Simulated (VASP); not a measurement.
# Si3Br (Fm-3m) in VASP: notebook

The runs below take Si3Br through single point, relaxation of cell and atoms, with PBE.

Everything below comes from runs of VASP 6.6.1. Logs are shortened: lines on timing, memory, paths and dates and some standing lists are left out, and cuts for length are marked.

**1. The cell of the first run**

Symmetry: Fm-3m, No. 225, cubic system. The conventional cell has a = 6.552 Å, b = 6.552 Å, c = 6.552 Å, α = 90.00°, β = 90.00°, γ = 90.00°. Within 3.7 Å of Si (site symmetry -43m) lie 10 Si at 2.84 to 3.28 Å and 4 Br at 2.84 Å. Si (site symmetry m-3m) has 8 Si at 2.84 Å and 6 Br at 3.28 Å within 3.7 Å. Within 3.7 Å of Br (site symmetry m-3m) lie 14 Si at 2.84 to 3.28 Å.

The cell was generated, and may not be a known phase.

**2. Single point, PBE**

INCAR

```
SYSTEM = Si3Br
ALGO = Normal ; EDIFF = 1E-7
ENCUT = 520 ; GGA = PE
ISIF = 2 ; ISMEAR = 0
LASPH = .True. ; LCHARG = .True.
LELF = .True. ; LREAL = .False.
LVHAR = .True. ; LWAVE = .False.
NBANDS = 18 ; NELM = 60
PREC = Accurate ; SIGMA = 0.1
```

KPOINTS

```
k-points
0
Gamma
  4 4 4
  0 0 0
```

POSCAR

```
Si3Br
1.0
    0.0000000000      3.2758203305      3.2758203305
    3.2758203305      0.0000000000      3.2758203305
    3.2758203305      3.2758203305      0.0000000000
Si Br
3 1
Direct
    0.2500000000      0.2500000000      0.2500000000
    0.7500000000      0.7500000000      0.7500000000
    0.5000000000      0.5000000000      0.5000000000
    0.0000000000      0.0000000000      0.0000000000
```

Potentials or basis: VASP PAW PBE potentials, release 64 (Si, Br).

Started as:

```bash
$ cat potpaw_PBE.64/Si/POTCAR potpaw_PBE.64/Br/POTCAR > POTCAR
$ mpirun -np 1 vasp_std > vasp.out
```

OUTCAR:

```text
SYSTEM = Si3Br
   EDIFF = 1E-7
   ENCUT = 520
   GGA = PE
   ISIF = 2
   ISMEAR = 0
   LASPH = .True.
   LREAL = .False.
   NELM = 60
   PREC = Accurate

 ion  position               nearest neighbor table
   1  0.250  0.250  0.250-   4 2.84   4 2.84   4 2.84   3 2.84   4 2.84   3 2.84   3 2.84   3 2.84

   2  0.750  0.750  0.750-   3 2.84   3 2.84   3 2.84   3 2.84   4 2.84   4 2.84   4 2.84   4 2.84

   3  0.500  0.500  0.500-   1 2.84   1 2.84   1 2.84   1 2.84   2 2.84   2 2.84   2 2.84   2 2.84

   4  0.000  0.000  0.000-   2 2.84   2 2.84   2 2.84   1 2.84   2 2.84   1 2.84   1 2.84   1 2.84

  LATTYP: Found a face centered cubic cell.
 ALAT       =     6.5516406610

  Lattice vectors:

 A1 = (   0.0000000000,   3.2758203305,   3.2758203305)
 A2 = (   3.2758203305,   0.0000000000,   3.2758203305)
 A3 = (   3.2758203305,   3.2758203305,   0.0000000000)

Analysis of symmetry for initial positions (statically):
=====================================================================
 Subroutine PRICEL returns:
 Original cell was already a primitive cell.

 Routine SETGRP: Setting up the symmetry group for a
 face centered cubic supercell.

 Subroutine GETGRP returns: Found 48 space group operations
 (whereof 48 operations were pure point group operations)
 out of a pool of 48 trial point group operations.

The static configuration has the point symmetry O_h .

Analysis of symmetry for dynamics (positions and initial velocities):
=====================================================================
 Subroutine PRICEL returns:
 Original cell was already a primitive cell.

 Routine SETGRP: Setting up the symmetry group for a
 face centered cubic supercell.

 Subroutine GETGRP returns: Found 48 space group operations
 (whereof 48 operations were pure point group operations)
 out of a pool of 48 trial point group operations.

The dynamic configuration has the point symmetry O_h .

 Subroutine INISYM returns: Found 48 space group operations
 (whereof 48 operations are pure point group operations),
 and found     1 'primitive' translations

----------------------------------------------------------------------------------------

                                     Primitive cell

  volume of cell :      70.3056

  direct lattice vectors                    reciprocal lattice vectors
     0.000000000  3.275820331  3.275820331    -0.152633524  0.152633524  0.152633524
     3.275820331  0.000000000  3.275820331     0.152633524 -0.152633524  0.152633524
     3.275820331  3.275820331  0.000000000     0.152633524  0.152633524 -0.152633524

  length of vectors
     4.632709539  4.632709539  4.632709539     0.264369018  0.264369018  0.264369018

  position of ions in fractional coordinates (direct lattice)
     0.250000000  0.250000000  0.250000000
     0.750000000  0.750000000  0.750000000
     0.500000000  0.500000000  0.500000000
     0.000000000  0.000000000  0.000000000

  ion indices of the primitive-cell ions
   primitive index   ion index
                 1           1
                 2           2
                 3           3
                 4           4

----------------------------------------------------------------------------------------

 KPOINTS: k-points

Automatic generation of k-mesh.
 Grid dimensions read from file:
 generate k-points for:    4    4    4

 Generating k-lattice:

  Cartesian coordinates                     Fractional coordinates (reciprocal lattice)
    -0.038158381  0.038158381  0.038158381     0.250000000  0.000000000  0.000000000
     0.038158381 -0.038158381  0.038158381     0.000000000  0.250000000  0.000000000
     0.038158381  0.038158381 -0.038158381     0.000000000  0.000000000  0.250000000

  Length of vectors
     0.066092254  0.066092254  0.066092254

  Shift w.r.t. Gamma in fractional coordinates (k-lattice)
     0.000000000  0.000000000  0.000000000

 Subroutine IBZKPT returns following result:
 ===========================================

 Found      8 irreducible k-points:

 Following reciprocal coordinates:
            Coordinates               Weight
  0.000000  0.000000  0.000000      1.000000
  0.250000  0.000000  0.000000      8.000000
  0.500000  0.000000  0.000000      4.000000
  0.250000  0.250000  0.000000      6.000000
  0.500000  0.250000  0.000000     24.000000
 -0.250000  0.250000  0.000000     12.000000
  0.500000  0.500000  0.000000      3.000000
 -0.250000  0.500000  0.250000      6.000000
   k-points           NKPTS =      8   k-points in BZ     NKDIM =      8   number of bands    NBANDS=     18
   number of dos      NEDOS =    301   number of ions     NIONS =      4
   total plane-waves  NPLWV =  46656
   dimension x,y,z NGX =    36 NGY =   36 NGZ =   36
   dimension x,y,z NGXF=    72 NGYF=   72 NGZF=   72
   ions per type =               3   1
   NGX,Y,Z   is equivalent  to a cutoff of  12.92, 12.92, 12.92 a.u.
   NGXF,Y,Z  is equivalent  to a cutoff of  25.84, 25.84, 25.84 a.u.
 SYSTEM =  Si3Br
   PREC   = accura    normal or accurate (medium, high low for compatibility)
   ISTART =      0    job   : 0-new  1-cont  2-samecut
   ICHARG =      2    charge: 1-file 2-atom 10-const
   ISPIN  =      1    spin polarized calculation?
   LNONCOLLINEAR =      F non collinear calculations
   LSORBIT =      F    spin-orbit coupling
   LASPH  =      T    aspherical Exc in radial PAW
   ENCUT  =  520.0 eV  38.22 Ry    6.18 a.u.   8.61  8.61  8.61*2*pi/ulx,y,z
   NELM   =     60;   NELMIN=  2; NELMDL= -5     # of ELM steps
   EDIFF  = 0.1E-06   stopping-criterion for ELM
   LREAL  =      F    real-space projection
   EDIFFG = 0.1E-05   stopping-criterion for IOM
   NSW    =      0    number of steps for IOM
   IBRION =     -1    ionic relax: 0-MD 1-quasi-New 2-CG
   NFREE  =      0    steps in history (QN), initial steepest desc. (CG)
   ISIF   =      2    stress and relaxation
   ISYM   =      2    0-nonsym 1-usesym 2-fastsym
   POTIM  = 0.5000    time-step for ionic-motion
   TEBEG  =    0.0;   TEEND  =   0.0 temperature during run
   PSTRESS=    0.0 pullay stress
   NELECT =      19.0000    total number of electrons
   NUPDOWN=      -1.0000    fix difference up-down
   EMIN   =  10.00;   EMAX   =-10.00  energy-range for DOS
   EFERMI =   0.00;   METHOD = LEGACY
   ISMEAR =     0;   SIGMA  =   0.10  broadening in eV -4-tet -1-fermi 0-gaus
   EFERMI_NEDOS =   21; number of points for ismear=-14 and -15
   IALGO  =     38    algorithm
   IMIX   =      4    mixing-type and parameters
     AMIX     =   0.40;   BMIX     =  1.00
     AMIX_MAG =   1.60;   BMIX_MAG =  1.00
  volume/ion in A,a.u.               =      17.58       118.61
  Fermi-wavevector in a.u.,A,eV,Ry     =   1.058431  2.000145 15.242288  1.120277
  Thomas-Fermi vector in A             =   2.193740
   LORBIT       =      0    0 simple, 1 ext, 2 COOP (PROOUT), +10 PAW based schemes
   GGA     = PE    functional components
   LHFCALC =     F    Hartree Fock is set to
   AEXX    =    0.0000 exact exchange contribution
   IVDW    =     0    specifies the selected vdW correction
   LEPSILON=     F    determine dielectric tensor
   LRPA    =     F    only Hartree local field effects (RPA)
 non-spin polarized calculation
 Gauss-broadening in eV      SIGMA  =   0.10
  energy-cutoff  :      520.00
  volume of cell :       70.31
 maximum number of plane-waves:      1924
 NGX is ok and might be reduce to    36
   NGX = 17   NGY = 17   NGZ = 17

 number of electron      19.0000000 magnetization

 Free energy of the ion-electron system (eV)
  ---------------------------------------------------
  ext. energy  EPLUGINS =         0.00000000
  ---------------------------------------------------
  free energy    TOTEN  =       -14.81461288 eV

  energy without entropy =      -14.79895764  energy(sigma->0) =      -14.80678526

 E-fermi :   7.7142     XC(G=0): -10.6370

 val. band max:        7.6904383164   @ k =  -0.2500   0.2500   0.0000
 cond. band min:       8.0373543807   @ k =  -0.2500   0.5000   0.2500
 fundamental gap:      0.3469160643
 Fermi energy:         7.7141945870

 k-point     1 :       0.0000    0.0000    0.0000
  band No.  band energies     occupation
      1      -9.3671      2.00000
      2      -1.9169      2.00000
      3       2.5801      2.00000
      4       2.5801      2.00000
      5       2.5801      2.00000
      6       3.3895      2.00000
[... 10 lines left out ...]
     17      14.8536      0.00000
     18      14.8536      0.00000

 k-point     2 :       0.2500    0.0000    0.0000
  band No.  band energies     occupation
      1      -9.1622      2.00000
      2      -2.3772      2.00000
      3       1.0985      2.00000
      4       2.2858      2.00000
      5       2.2858      2.00000
      6       3.8095      2.00000
[... 10 lines left out ...]
     17      13.9053      0.00000
     18      13.9053      0.00000

 k-point     3 :       0.5000    0.0000    0.0000
  band No.  band energies     occupation
      1      -8.9299      2.00000
      2      -2.8497      2.00000
      3       0.1664      2.00000
      4       2.0958      2.00000
      5       2.0958      2.00000
      6       2.9925      2.00000
[... 10 lines left out ...]
     17      17.0626      0.00000
     18      17.0627      0.00000

 k-point     4 :       0.2500    0.2500    0.0000
  band No.  band energies     occupation
      1      -9.0982      2.00000
      2      -2.3243      2.00000
      3       1.5156      2.00000
      4       1.5156      2.00000
      5       1.8193      2.00000
      6       1.9823      2.00000
[... 10 lines left out ...]
     17      12.7559      0.00000
     18      15.5202      0.00000

 k-point     5 :       0.5000    0.2500    0.0000
  band No.  band energies     occupation
      1      -8.8711      2.00000
      2      -2.3647      2.00000
      3      -0.7164      2.00000
      4       1.0613      2.00000
      5       1.3345      2.00000
      6       3.8691      2.00000
[... 10 lines left out ...]
     17      14.6681      0.00000
     18      16.0261      0.00000

 k-point     6 :      -0.2500    0.2500    0.0000
  band No.  band energies     occupation
      1      -8.9434      2.00000
      2      -2.4296      2.00000
      3      -0.6275      2.00000
      4       1.7857      2.00000
      5       1.9669      2.00000
      6       3.6446      2.00000
[... 10 lines left out ...]
     17      15.2323      0.00000
     18      16.4480      0.00000

 k-point     7 :       0.5000    0.5000    0.0000
  band No.  band energies     occupation
      1      -8.8061      2.00000
      2      -2.2326      2.00000
      3      -0.2596      2.00000
      4       0.8656      2.00000
      5       0.8656      2.00000
      6       1.0494      2.00000
[... 10 lines left out ...]
     17      13.9725      0.00000
     18      14.1986      0.00000

 k-point     8 :      -0.2500    0.5000    0.2500
  band No.  band energies     occupation
      1      -8.7984      2.00000
      2      -1.4222      2.00000
      3      -1.4222      2.00000
      4      -1.0113      2.00000
      5       3.2365      2.00000
      6       4.1675      2.00000
[... 10 lines left out ...]
     17      16.0574      0.00000
     18      17.0426      0.00000

------------------------ aborting loop because EDIFF is reached ----------------------------------------

  FORCE on cell =-STRESS in cart. coord.  units (eV):
  Direction    XX          YY          ZZ          XY          YZ          ZX
  --------------------------------------------------------------------------------------
  -------------------------------------------------------------------------------------
  Total       -0.0963725     -0.0963725     -0.0963725      0.0000000      0.0000000      0.0000000
  in kB       -2.1962080     -2.1962080     -2.1962080      0.0000000      0.0000000      0.0000000
  external PRESSURE =      -2.1962080 kB  Pullay stress =       0.0000000 kB

 VOLUME and BASIS-vectors are now :
 -----------------------------------------------------------------------------
  energy-cutoff  :      520.00
  volume of cell :       70.31
      direct lattice vectors                 reciprocal lattice vectors
     0.000000000  3.275820331  3.275820331    -0.152633524  0.152633524  0.152633524
     3.275820331  0.000000000  3.275820331     0.152633524 -0.152633524  0.152633524
     3.275820331  3.275820331  0.000000000     0.152633524  0.152633524 -0.152633524

 POSITION                                       TOTAL-FORCE (eV/Angst)
 -----------------------------------------------------------------------------------
      1.63791      1.63791      1.63791         0.000000      0.000000     -0.000000
      4.91373      4.91373      4.91373        -0.000000      0.000000     -0.000000
      3.27582      3.27582      3.27582        -0.000000     -0.000000      0.000000
      0.00000      0.00000      0.00000        -0.000000     -0.000000      0.000000
 -----------------------------------------------------------------------------------
    total drift:                               -0.000000      0.000000      0.000000

  FREE ENERGIE OF THE ION-ELECTRON SYSTEM (eV)
  ---------------------------------------------------
  free  energy   TOTEN  =       -14.8146128751 eV

  energy  without entropy=      -14.7989576447  energy(sigma->0) =      -14.80678526
```

Wall time 24 s (1 thread of Intel Xeon 8259CL, shared host); peak memory 0.2 GiB.

What came out:

| Quantity | Value |
| --- | --- |
| Free energy | -14.8146 eV |
| Pressure | -0.2 GPa |
| Band gap on the k mesh | zero (an odd number of electrons rules out a gap without spin polarisation) |

Levels at points of the mesh, in eV from the Fermi level:
| k point | band 5 | band 6 | band 7 | band 8 | band 9 | band 10 | band 11 | band 12 | band 13 | band 14 |
| --- | --- | --- | --- | --- | --- | --- | --- | --- | --- | --- |
| (0.00, 0.00, 0.00) | -5.13 | -4.32 | -2.26 | -2.26 | -2.26 | -1.64 | -0.99 | -0.99 | -0.99 | 2.98 |
| (0.50, 0.00, 0.00) | -5.62 | -4.72 | -3.04 | -3.04 | -1.54 | 0.63 | 1.55 | 1.55 | 3.30 | 3.30 |
| (0.50, 0.50, 0.00) | -6.85 | -6.66 | -1.00 | -0.28 | -0.28 | 1.25 | 2.51 | 2.51 | 3.96 | 4.34 |

Caveat: the k points lie up to 0.42 Å⁻¹ apart, too coarse for converged energies and pressures of a metal; an odd number of electrons without spin polarisation forces a metal; a magnetic or distorted state may lie lower.

**3. Single point, PBE**

This run uses another cell than the first one, of 23.57 Å³/atom.

INCAR

```
PREC = Accurate
ENCUT = 520
EDIFF = 1E-6
ISMEAR = 0
SIGMA = 0.1
LREAL = False
LASPH = True
NELM = 80
ALGO = Normal
ISIF = 2
LWAVE = False
LCHARG = True
GGA = PE
LELF = True
LVHAR = True
NBANDS = 18
```

KPOINTS

```
regular mesh
0
Gamma
  4 4 4
```

POSCAR

```
Si3Br
1.0
    0.0000000000      3.6124783600      3.6124783600
    3.6124783600      0.0000000000      3.6124783600
    3.6124783600      3.6124783600      0.0000000000
Si Br
3 1
Direct
    0.2500000000      0.2500000000      0.2500000000
    0.7500000000      0.7500000000      0.7500000000
    0.5000000000      0.5000000000      0.5000000000
    0.0000000000      0.0000000000      0.0000000000
```

Potentials or basis: VASP PAW PBE potentials, release 64 (Si, Br).

Started as:

```bash
$ cat potpaw_PBE.64/Si/POTCAR potpaw_PBE.64/Br/POTCAR > POTCAR
$ mpirun -np 1 vasp_std > vasp.out
```

Wall time 31 s (1 thread of Intel Xeon 8259CL, shared host); peak memory 0.23 GiB.

It converged, with:

```
Free energy            : -13.8570 eV
Pressure               : -9.2 GPa
Band gap on the k mesh : zero (an odd number of electrons rules out a gap without spin polarisation)
```

Levels at points of the mesh, in eV from the Fermi level:
```
           k point  band 5  band 6  band 7  band 8  band 9  band 10  band 11  band 12  band 13  band 14
(0.00, 0.00, 0.00)   -3.82   -3.82   -3.33   -1.30   -1.30    -1.30    -0.60    -0.60    -0.60     3.87
(0.50, 0.00, 0.00)   -4.16   -4.16   -2.00   -2.00   -2.00    -0.02     1.36     1.36     2.96     3.08
(0.50, 0.50, 0.00)   -5.05   -5.05   -1.59   -0.35   -0.35     0.45     2.11     2.11     2.53     3.18
```

Caveat: the k points lie up to 0.38 Å⁻¹ apart, too coarse for converged energies and pressures of a metal; an odd number of electrons without spin polarisation forces a metal; a magnetic or distorted state may lie lower.

**4. Relaxation of cell and atoms, PBE**

This run uses another cell than the first one, of 23.57 Å³/atom.

INCAR

```
  ALGO = Normal
  EDIFF = 1E-6
  EDIFFG = -0.04
  ENCUT = 600
  GGA = PE
  IBRION = 2
  ISIF = 3
  ISMEAR = 0
  LASPH = True
  LCHARG = False
  LREAL = False
  LWAVE = False
  NELM = 100
  NSW = 90
  PREC = Accurate
  SIGMA = 0.1
```

KPOINTS

```
k-points
0
Gamma
  4 4 4
```

POSCAR is that of step 3.

Started as:

```bash
$ cat potpaw_PBE.64/Si/POTCAR potpaw_PBE.64/Br/POTCAR > POTCAR
$ mpirun -np 1 vasp_std > vasp.out
```

Run time: 92 s. Hardware: 1 thread of Intel Xeon 8259CL, shared host; peak memory 0.27 GiB.

The run converged. Its results:

```yaml
Free_energy: -14.8157 eV
Relaxed_volume: 17.48 Å³/atom
Relaxed_cell: a = 4.624 Å, b = 4.624 Å, c = 4.624 Å, α = 60.00°, β = 60.00°, γ = 60.00°
Space_group_after_relaxing_to_0.1_Å: Fm-3m (No. 225)
Energy_gained_by_relaxing: 239.7 meV/atom
Ionic_steps: 4
Pressure_after_relaxing: 0.2 GPa
```

The path:
| step | energy change (eV) | largest force (eV/Å) | pressure (GPa) | volume (Å³) |
| --- | --- | --- | --- | --- |
| 1 | 0.0000 | 0.0000 | -9.21 | 94.29 |
| 2 | -0.8422 | 0.0000 | -4.95 | 76.98 |
| 3 | -0.9560 | 0.0000 | -0.88 | 71.05 |
| 4 | -0.9587 | 0.0000 | 0.17 | 69.92 |

Final structure:
```cif
data_structure
_symmetry_space_group_name_H-M 'P 1'
_symmetry_Int_Tables_number 1
_cell_length_a 4.6242
_cell_length_b 4.6242
_cell_length_c 4.6242
_cell_angle_alpha 60.000
_cell_angle_beta 60.000
_cell_angle_gamma 60.000
_cell_volume 69.92
loop_
_atom_site_label
_atom_site_type_symbol
_atom_site_fract_x
_atom_site_fract_y
_atom_site_fract_z
_atom_site_occupancy
Si1 Si 0.25000 0.25000 0.25000 1
Si2 Si 0.75000 0.75000 0.75000 1
Si3 Si 0.50000 0.50000 0.50000 1
Br1 Br 0.00000 0.00000 0.00000 1
```

Levels at points of the mesh, in eV from the Fermi level:
```
           k point  band 5  band 6  band 7  band 8  band 9  band 10  band 11  band 12  band 13
(0.00, 0.00, 0.00)   -5.17   -4.32   -2.29   -2.29   -2.29    -1.60    -1.00    -1.00    -1.00
(0.50, 0.00, 0.00)   -5.66   -4.72   -3.07   -3.07   -1.54     0.64     1.55     1.55     3.29
(0.50, 0.50, 0.00)   -6.89   -6.68   -0.99   -0.29   -0.29     1.26     2.51     2.51     3.98
```

Caveat: the k points lie up to 0.42 Å⁻¹ apart in the final cell; the volume moved by over 15 % at a fixed basis, so the end points are rough; the highest band isn't always empty, so the run may have too few bands.

(Part 1 of 2 ends here.)

The gap in the log of VASP goes by the Fermi energy; the results here count the filled bands.

Checking the settings:

The output of one of the VASP runs behind these results (Si3Br, PBE, 4×4×4 mesh) holds a warning:

```
Your highest band is occupied at some k-points! Unless you are
performing a calculation for an insulator or semiconductor, without
unoccupied bands, you have included TOO FEW BANDS!! Please increase
the parameter NBANDS in file INCAR to ensure that the highest band
is unoccupied at all k-points. It is always recommended to include
a few unoccupied bands to accelerate the convergence of
molecular-dynamics runs (even for insulators or semiconductors),
since the presence of unoccupied bands improves wavefunction
prediction and helps to suppress 'band-crossings'.
```

With 13 bands the highest one wasn't always empty. A run without an empty band can't tell whether further states should be occupied, and if they should, its results are off.

So the calculation was run again with this line in the INCAR, all else as before:

```
NBANDS = 19
```

The warning no longer appears.

|  | first run | second run |
| --- | --- | --- |
| energy per atom, σ → 0 (eV) | -3.7020 | -3.7020 |
| relaxed volume per atom (Å³) | 17.48 | 17.48 |
| relaxed length of the first cell vector (Å) | 4.624 | 4.624 |

Here the values hardly move, which could only be known by checking.

Both runs used VASP 6.6.1, the later one in a build with local bug fixes. The second took 39 s on one core of an Intel Xeon 6975P-C, on a shared host.
